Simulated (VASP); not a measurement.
# ZrS (Fm-3m) in VASP: elastic constants with LDA

Aim: the elastic constants of ZrS with LDA.

Everything below comes from runs of VASP 6.6.1. Logs are shortened: lines on timing, memory, paths and dates and some standing lists are left out, and cuts for length are marked.

### 1 The cell of the first run

Symmetry: Fm-3m, No. 225, cubic system. Conventional cell: a = 5.136 Å, b = 5.136 Å, c = 5.136 Å, α = 90.00°, β = 90.00°, γ = 90.00°. Zr (site symmetry m-3m) has 6 S at 2.57 Å within 3.4 Å. Within 3.4 Å of S (site symmetry m-3m) lie 6 Zr at 2.57 Å.

### 2 Elastic constants, LDA

INCAR reads:

```
SYSTEM = ZrS
ALGO = Normal ; EDIFF = 1E-8
ENCUT = 600 ; IBRION = 6
ISIF = 3 ; ISMEAR = -1
LASPH = .TRUE. ; LCHARG = .TRUE.
LREAL = .FALSE. ; LWAVE = .FALSE.
NELM = 80 ; NFREE = 2
NSW = 1 ; POTIM = 0.015
PREC = Accurate ; SIGMA = 0.15
```

KPOINTS reads:

```
k-points
0
G
  14 14 14
  0 0 0
```

POSCAR reads:

```
ZrS
1.0
    0.0000000000      2.5682303311      2.5682303311
    2.5682303311      0.0000000000      2.5682303311
    2.5682303311      2.5682303311      0.0000000000
Zr S
1 1
Direct
    0.0000000000      0.0000000000      0.0000000000
    0.5000000000      0.5000000000      0.5000000000
```

Potentials or basis: VASP PAW LDA potentials, release 64 (Zr_sv, S).

Launch:

```sh
cat potpaw_LDA.64/Zr_sv/POTCAR potpaw_LDA.64/S/POTCAR > POTCAR
mpirun -np 1 vasp_std > vasp.out
```

OUTCAR:

```text
SYSTEM = ZrS
   EDIFF = 1E-8
   ENCUT = 600
   IBRION = 6
   ISIF = 3
   ISMEAR = -1
   LASPH = .TRUE.
   LREAL = .FALSE.
   NELM = 80
   NFREE = 2
   NSW = 1
   POTIM = 0.015
   PREC = Accurate

 ion  position               nearest neighbor table
   1  0.000  0.000  0.000-   2 2.57   2 2.57   2 2.57   2 2.57   2 2.57   2 2.57
   2  0.500  0.500  0.500-   1 2.57   1 2.57   1 2.57   1 2.57   1 2.57   1 2.57

  LATTYP: Found a face centered cubic cell.
 ALAT       =     5.1364606622

  Lattice vectors:

 A1 = (   0.0000000000,   2.5682303311,   2.5682303311)
 A2 = (   2.5682303311,   0.0000000000,   2.5682303311)
 A3 = (   2.5682303311,   2.5682303311,   0.0000000000)

Analysis of symmetry for initial positions (statically):
=====================================================================
 Subroutine PRICEL returns:
 Original cell was already a primitive cell.

 Routine SETGRP: Setting up the symmetry group for a
 face centered cubic supercell.

 Subroutine GETGRP returns: Found 48 space group operations
 (whereof 48 operations were pure point group operations)
 out of a pool of 48 trial point group operations.

The static configuration has the point symmetry O_h .

Analysis of symmetry for dynamics (positions and initial velocities):
=====================================================================
 Subroutine PRICEL returns:
 Original cell was already a primitive cell.

 Routine SETGRP: Setting up the symmetry group for a
 face centered cubic supercell.

 Subroutine GETGRP returns: Found 48 space group operations
 (whereof 48 operations were pure point group operations)
 out of a pool of 48 trial point group operations.

The dynamic configuration has the point symmetry O_h .

 Subroutine INISYM returns: Found 48 space group operations
 (whereof 48 operations are pure point group operations),
 and found     1 'primitive' translations

----------------------------------------------------------------------------------------

                                     Primitive cell

  volume of cell :      33.8791

  direct lattice vectors                    reciprocal lattice vectors
     0.000000000  2.568230331  2.568230331    -0.194686588  0.194686588  0.194686588
     2.568230331  0.000000000  2.568230331     0.194686588 -0.194686588  0.194686588
     2.568230331  2.568230331  0.000000000     0.194686588  0.194686588 -0.194686588

  length of vectors
     3.632026166  3.632026166  3.632026166     0.337207062  0.337207062  0.337207062

  position of ions in fractional coordinates (direct lattice)
     0.000000000  0.000000000  0.000000000
     0.500000000  0.500000000  0.500000000

  ion indices of the primitive-cell ions
   primitive index   ion index
                 1           1
                 2           2

----------------------------------------------------------------------------------------

 KPOINTS: k-points

Automatic generation of k-mesh.
 Grid dimensions read from file:
 generate k-points for:   14   14   14

 Generating k-lattice:

  Cartesian coordinates                     Fractional coordinates (reciprocal lattice)
    -0.013906185  0.013906185  0.013906185     0.071428571  0.000000000  0.000000000
     0.013906185 -0.013906185  0.013906185     0.000000000  0.071428571  0.000000000
[... 112 lines left out ...]
  Direction    XX          YY          ZZ          XY          YZ          ZX
  --------------------------------------------------------------------------------------
  -------------------------------------------------------------------------------------
  Total        0.0621360      0.0621360      0.0621360     -0.0000000     -0.0000000      0.0000000
  in kB        2.9384756      2.9384756      2.9384756     -0.0000000     -0.0000000      0.0000000
  external PRESSURE =       2.9384756 kB  Pullay stress =       0.0000000 kB
[... 89 lines left out ...]
  FREE ENERGIE OF THE ION-ELECTRON SYSTEM (eV)
  ---------------------------------------------------
  free  energy   TOTEN  =       -17.1961318741 eV

  energy  without entropy=      -17.1043176995  energy(sigma->0) =      -17.15022479

[... ionic steps 4 to 14 ...]

--------------------------------------- Ionic step       15  -------------------------------------------

 number of electron      18.0000001 magnetization

------------------------ aborting loop because EDIFF is reached ----------------------------------------
[... 67 lines left out ...]
--------------------------------------- Ionic step       17  -------------------------------------------

 number of electron      18.0000000 magnetization

 Free energy of the ion-electron system (eV)
  ---------------------------------------------------
  ext. energy  EPLUGINS =         0.00000000
  ---------------------------------------------------
  free energy    TOTEN  =       -17.20581868 eV

  energy without entropy =      -17.11222073  energy(sigma->0) =      -17.15901971

 E-fermi :  11.3445     XC(G=0): -11.8485

 val. band max:       11.3438694890   @ k =   0.0714   0.0714   0.0000
 cond. band min:      11.3493395181   @ k =   0.0000  -0.2857   0.0714
 fundamental gap:      0.0054700291
 Fermi energy:        11.3445366719

 k-point     1 :       0.0000    0.0000    0.0000
  band No.  band energies     occupation
      1     -38.1840      2.00000
      2     -16.3041      2.00000
      3     -16.3038      2.00000
      4     -16.3038      2.00000
      5      -4.6769      2.00000
      6       7.8637      2.00000
      7       7.8641      2.00000
      8       7.8641      2.00000
      9       9.8526      1.99990
     10       9.8550      1.99990
     11       9.8550      1.99990
     12      10.5922      1.98682
     13      10.5960      1.98648
[... 354 lines left out ...]
  band No.  band energies     occupation
      1     -38.1618      2.00000
      2     -16.5310      2.00000
      3     -16.3550      2.00000
      4     -16.3473      2.00000
      5      -3.8396      2.00000
      6       4.6898      2.00000
      7       6.2612      2.00000
      8       6.5357      2.00000
      9       9.5476      1.99999
     10      11.5814      0.34189
     11      12.0664      0.01613
     12      12.7605      0.00016
     13      13.8970      0.00000

 [... further k-points ...]

------------------------ aborting loop because EDIFF is reached ----------------------------------------

  FORCE on cell =-STRESS in cart. coord.  units (eV):
  Direction    XX          YY          ZZ          XY          YZ          ZX
  --------------------------------------------------------------------------------------
  -------------------------------------------------------------------------------------
  Total        0.0742428      0.0607791      0.0607791     -0.0000000      0.0000000     -0.0000000
  in kB        3.5110174      2.8743057      2.8743057     -0.0000000      0.0000000     -0.0000000
  external PRESSURE =       3.0865429 kB  Pullay stress =       0.0000000 kB
[... 17 lines left out ...]
  FREE ENERGIE OF THE ION-ELECTRON SYSTEM (eV)
  ---------------------------------------------------
  free  energy   TOTEN  =       -17.2058186844 eV

  energy  without entropy=      -17.1122207335  energy(sigma->0) =      -17.15901971

 INTERNAL STRAIN TENSORS FROM STRAINED CELLS
 ============================================

 INTERNAL STRAIN TENSOR FOR ION    1 for displacements in x,y,z  (eV/Angst):
          X           Y           Z          XY          YZ          ZX
  --------------------------------------------------------------------------------
  x    -0.00000    -0.00000     0.00000    -0.00000    -0.00000    -0.00000
  y    -0.00000    -0.00000     0.00000     0.00000    -0.00000     0.00000
  z     0.00000     0.00000    -0.00000    -0.00000    -0.00000    -0.00000

 INTERNAL STRAIN TENSORS FROM DISPLACED ATOMS
 ============================================

 INTERNAL STRAIN TENSOR FOR ION    1 for displacements in x,y,z  (eV/Angst):
          X           Y           Z          XY          YZ          ZX
  --------------------------------------------------------------------------------
  x     0.00000     0.00000     0.00000     0.00000     0.00000     0.00000
  y     0.00000     0.00000     0.00000     0.00000     0.00000     0.00000
  z     0.00000     0.00000     0.00000     0.00000     0.00000     0.00000

 INTERNAL STRAIN TENSOR FOR ION    2 for displacements in x,y,z  (eV/Angst):
          X           Y           Z          XY          YZ          ZX
  --------------------------------------------------------------------------------
  x     0.00000     0.00000     0.00000     0.00000     0.00000     0.00000
  y     0.00000     0.00000     0.00000     0.00000     0.00000     0.00000
  z     0.00000     0.00000     0.00000     0.00000     0.00000     0.00000

 Eigenvectors and eigenvalues of the dynamical matrix
 ----------------------------------------------------

   1 f  =    8.167130 THz    51.315593 2PiTHz  272.426145 cm-1    33.776522 meV
             X         Y         Z           dx          dy          dz
      0.000000  0.000000  0.000000     0.000000    0.510033    0.000000
      2.568230  2.568230  2.568230     0.000000   -0.860155    0.000000
[... 21 lines left out ...]
   6 f/i=    0.000442 THz     0.002779 2PiTHz    0.014754 cm-1     0.001829 meV
             X         Y         Z           dx          dy          dz
      0.000000  0.000000  0.000000     0.000000    0.000000    0.860155
      2.568230  2.568230  2.568230     0.000000    0.000000    0.510033

--------------------------------------------------------------------------------------------------------

 ELASTIC MODULI CONTR FROM IONIC RELAXATION (kBar)
 Direction    XX          YY          ZZ          XY          YZ          ZX
 --------------------------------------------------------------------------------
 XX           0.0000      0.0000      0.0000      0.0000      0.0000      0.0000
 YY           0.0000      0.0000      0.0000      0.0000      0.0000      0.0000
 ZZ           0.0000      0.0000      0.0000      0.0000      0.0000      0.0000
 XY           0.0000      0.0000      0.0000      0.0000      0.0000      0.0000
 YZ           0.0000      0.0000      0.0000      0.0000      0.0000      0.0000
 ZX           0.0000      0.0000      0.0000      0.0000      0.0000      0.0000
 --------------------------------------------------------------------------------

 TOTAL ELASTIC MODULI (kBar)
 Direction    XX          YY          ZZ          XY          YZ          ZX
 --------------------------------------------------------------------------------
 XX        3733.7675    471.5445    471.5445      0.0000      0.0000      0.0000
 YY         471.5445   3733.7675    471.5445      0.0000      0.0000     -0.0000
 ZZ         471.5445    471.5445   3733.7675      0.0000      0.0000     -0.0000
 XY           0.0000      0.0000      0.0000    273.2655      0.0000      0.0000
 YZ           0.0000      0.0000      0.0000      0.0000    273.2655      0.0000
 ZX           0.0000     -0.0000     -0.0000      0.0000      0.0000    273.2655
 --------------------------------------------------------------------------------
```

It took 20 min on 1 thread of Intel Xeon 6975P-C (Granite Rapids), shared host; peak memory 0.74 GiB.

What came out:

| Quantity | Value |
| --- | --- |
| Elastic constants C11, C12, C44 | 373, 47, 27 GPa |
| Voigt bulk modulus | 156 GPa |
| Highest phonon frequency at Γ, LO-TO splitting left out | 272 cm⁻¹ |

Phonon frequencies in cm⁻¹ (negative: imaginary):
```tsv
q point	frequencies
(0.000, 0.000, 0.000)	0 0 0 272 272 272
```

Elastic tensor in Voigt notation (GPa, in the Cartesian axes of the cell as first typed):
```
373  47  47   0   0   0
 47 373  47   0   0   0
 47  47 373   0   0   0
  0   0   0  27   0   0
  0   0   0   0  27   0
  0   0   0   0   0  27
```

Clamped-ion elastic tensor (GPa):
```
373  47  47   0   0   0
 47 373  47   0   0   0
 47  47 373   0   0   0
  0   0   0  27   0   0
  0   0   0   0  27   0
  0   0   0   0   0  27
```

Refining the calculation:

There is a warning in the output of the VASP run above:

```
Your highest band is occupied at some k-points! Unless you are
performing a calculation for an insulator or semiconductor, without
unoccupied bands, you have included TOO FEW BANDS!! Please increase
the parameter NBANDS in file INCAR to ensure that the highest band
is unoccupied at all k-points. It is always recommended to include
a few unoccupied bands to accelerate the convergence of
molecular-dynamics runs (even for insulators or semiconductors),
since the presence of unoccupied bands improves wavefunction
prediction and helps to suppress 'band-crossings'.
```

With 13 bands the highest one wasn't always empty. A run without an empty band can't tell whether further states should be occupied, and if they should, its results are off.

So the calculation was run again with this line in the INCAR, and nothing else changed:

```
NBANDS = 19
```

The warning no longer appears.

|  | first run | second run |
| --- | --- | --- |
| lowest mode of the calculated cell (cm⁻¹) | 0 | 0 |
| highest mode of the calculated cell (cm⁻¹) | 272 | 272 |

Here the values hardly move, which could only be known by checking.

Both runs used VASP 6.6.1, the later one in a build with local bug fixes. The second took 44 min on one core of an Intel Xeon Platinum 8375C, on a shared host.
